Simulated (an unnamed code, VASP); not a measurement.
# One calculation of Cs3Ti, two programs

File INCAR:

```
PREC = Accurate ; ENCUT = 500
EDIFF = 1E-7 ; ISMEAR = 0
SIGMA = 0.1 ; LREAL = False
LASPH = True ; NELM = 120
ALGO = Normal ; ISIF = 3
LWAVE = False ; LCHARG = False
GGA = PE ; IBRION = 2
NSW = 100 ; EDIFFG = -0.01
GGA_COMPAT = False ; NELMIN = 4
```

The input KPOINTS:

```
regular mesh
0
Gamma
  8 8 8
```

POSCAR

```
Cs3Ti
1.0
    6.4591834480      0.0000000000      0.0000000000
    0.0000000000      6.4591834480      0.0000000000
    0.0000000000      0.0000000000      6.4591834480
Cs Ti
3 1
Direct
    0.0000000000      0.5000000000      0.5000000000
    0.5000000000      0.0000000000      0.5000000000
    0.5000000000      0.5000000000      0.0000000000
    0.0000000000      0.0000000000      0.0000000000
```

Input for the unnamed code:

```yaml
crystal:
  lattice:
    - [6.459183448, 0.0, 0.0]
    - [0.0, 6.459183448, 0.0]
    - [0.0, 0.0, 6.459183448]
  atoms:
    - { symbol: Cs, position: [0.0, 0.5, 0.5] }
    - { symbol: Cs, position: [0.5, 0.0, 0.5] }
    - { symbol: Cs, position: [0.5, 0.5, 0.0] }
    - { symbol: Ti, position: [0.0, 0.0, 0.0] }
basis:
  ecutwfc: 420
kpoints:
  mp_grid: { grid: [8, 8, 8] }
hamiltonian:
  xc: pbe
scf:
  occupations: { method: gaussian, width: 0.1 }
output:
  forces: true
  stress: true
  eigenvalues: true
  write_density: true
  write_potential: true
  elf: true
  volumetric_format: npy
relax:
  adjacent_minimum: "off"
  f_tol: 0.01
  max_steps: 80
  cell: { stress_tol: 0.05 }
```

Alike in both runs: task relaxation of cell and atoms; functional PBE; k mesh 8 × 8 × 8; occupations gaussian, width 0.1 eV; no spin polarisation.

|  | VASP | unnamed code |
| --- | --- | --- |
| version | VASP 6.6.1 | unnamed code |
| potentials or method | VASP PAW PBE potentials, release 64 (Cs_sv, Ti_sv), cutoff 500 eV | scalar-relativistic, plane waves, PAW |
| valence electrons in the cell | 39 | 39 |

```csv
,VASP,unnamed code,unnamed code less VASP
"gap on the k mesh at the Fermi level, each at its own relaxed structure (eV)",none,none,-
relaxed volume (Å³/atom),67.37,67.37,0.000
relaxed cell length with the largest relative difference (Å),6.459,6.459,0.0000
```

A gap of «none» marks a metal or a gap that the smearing closes.

Spin-orbit coupling is off throughout. Noted on VASP's run: the relaxation stopped at its first step, so nothing moved.

Cost of the runs:

- unnamed code: 79 s of wall time on 1 thread of an Arm Neoverse N1, started by `dft run input.yaml --threads 1 --pin off --max-ram 2560MiB --backend cpu --events-out ev --progress --plain --runs-dir out`.

Each time is that of a single run on a host shared with other jobs, which can slow it. The unnamed code's time covers its whole relaxation, of 2 steps. The unnamed code was a development build. These times show the scale of the cost.

Follow-up:

The output of the VASP run above holds a warning:

```
Your highest band is occupied at some k-points! Unless you are
performing a calculation for an insulator or semiconductor, without
unoccupied bands, you have included TOO FEW BANDS!! Please increase
the parameter NBANDS in file INCAR to ensure that the highest band
is unoccupied at all k-points. It is always recommended to include
a few unoccupied bands to accelerate the convergence of
molecular-dynamics runs (even for insulators or semiconductors),
since the presence of unoccupied bands improves wavefunction
prediction and helps to suppress 'band-crossings'.
```

With 23 bands the highest one wasn't always empty. A run without an empty band can't tell whether further states should be occupied, and if they should, its results are off.

The run was repeated with this line in the INCAR, all else as before:

```
NBANDS = 33
```

The warning no longer appears.

|  | first run | second run |
| --- | --- | --- |
| relaxed volume per atom (Å³) | 67.37 | 67.37 |
| relaxed length of the first cell vector (Å) | 6.459 | 6.459 |

Neither relaxation moved away from the input cell, so their agreement says little.

Both runs used VASP 6.6.1, the later one in a build with local bug fixes.
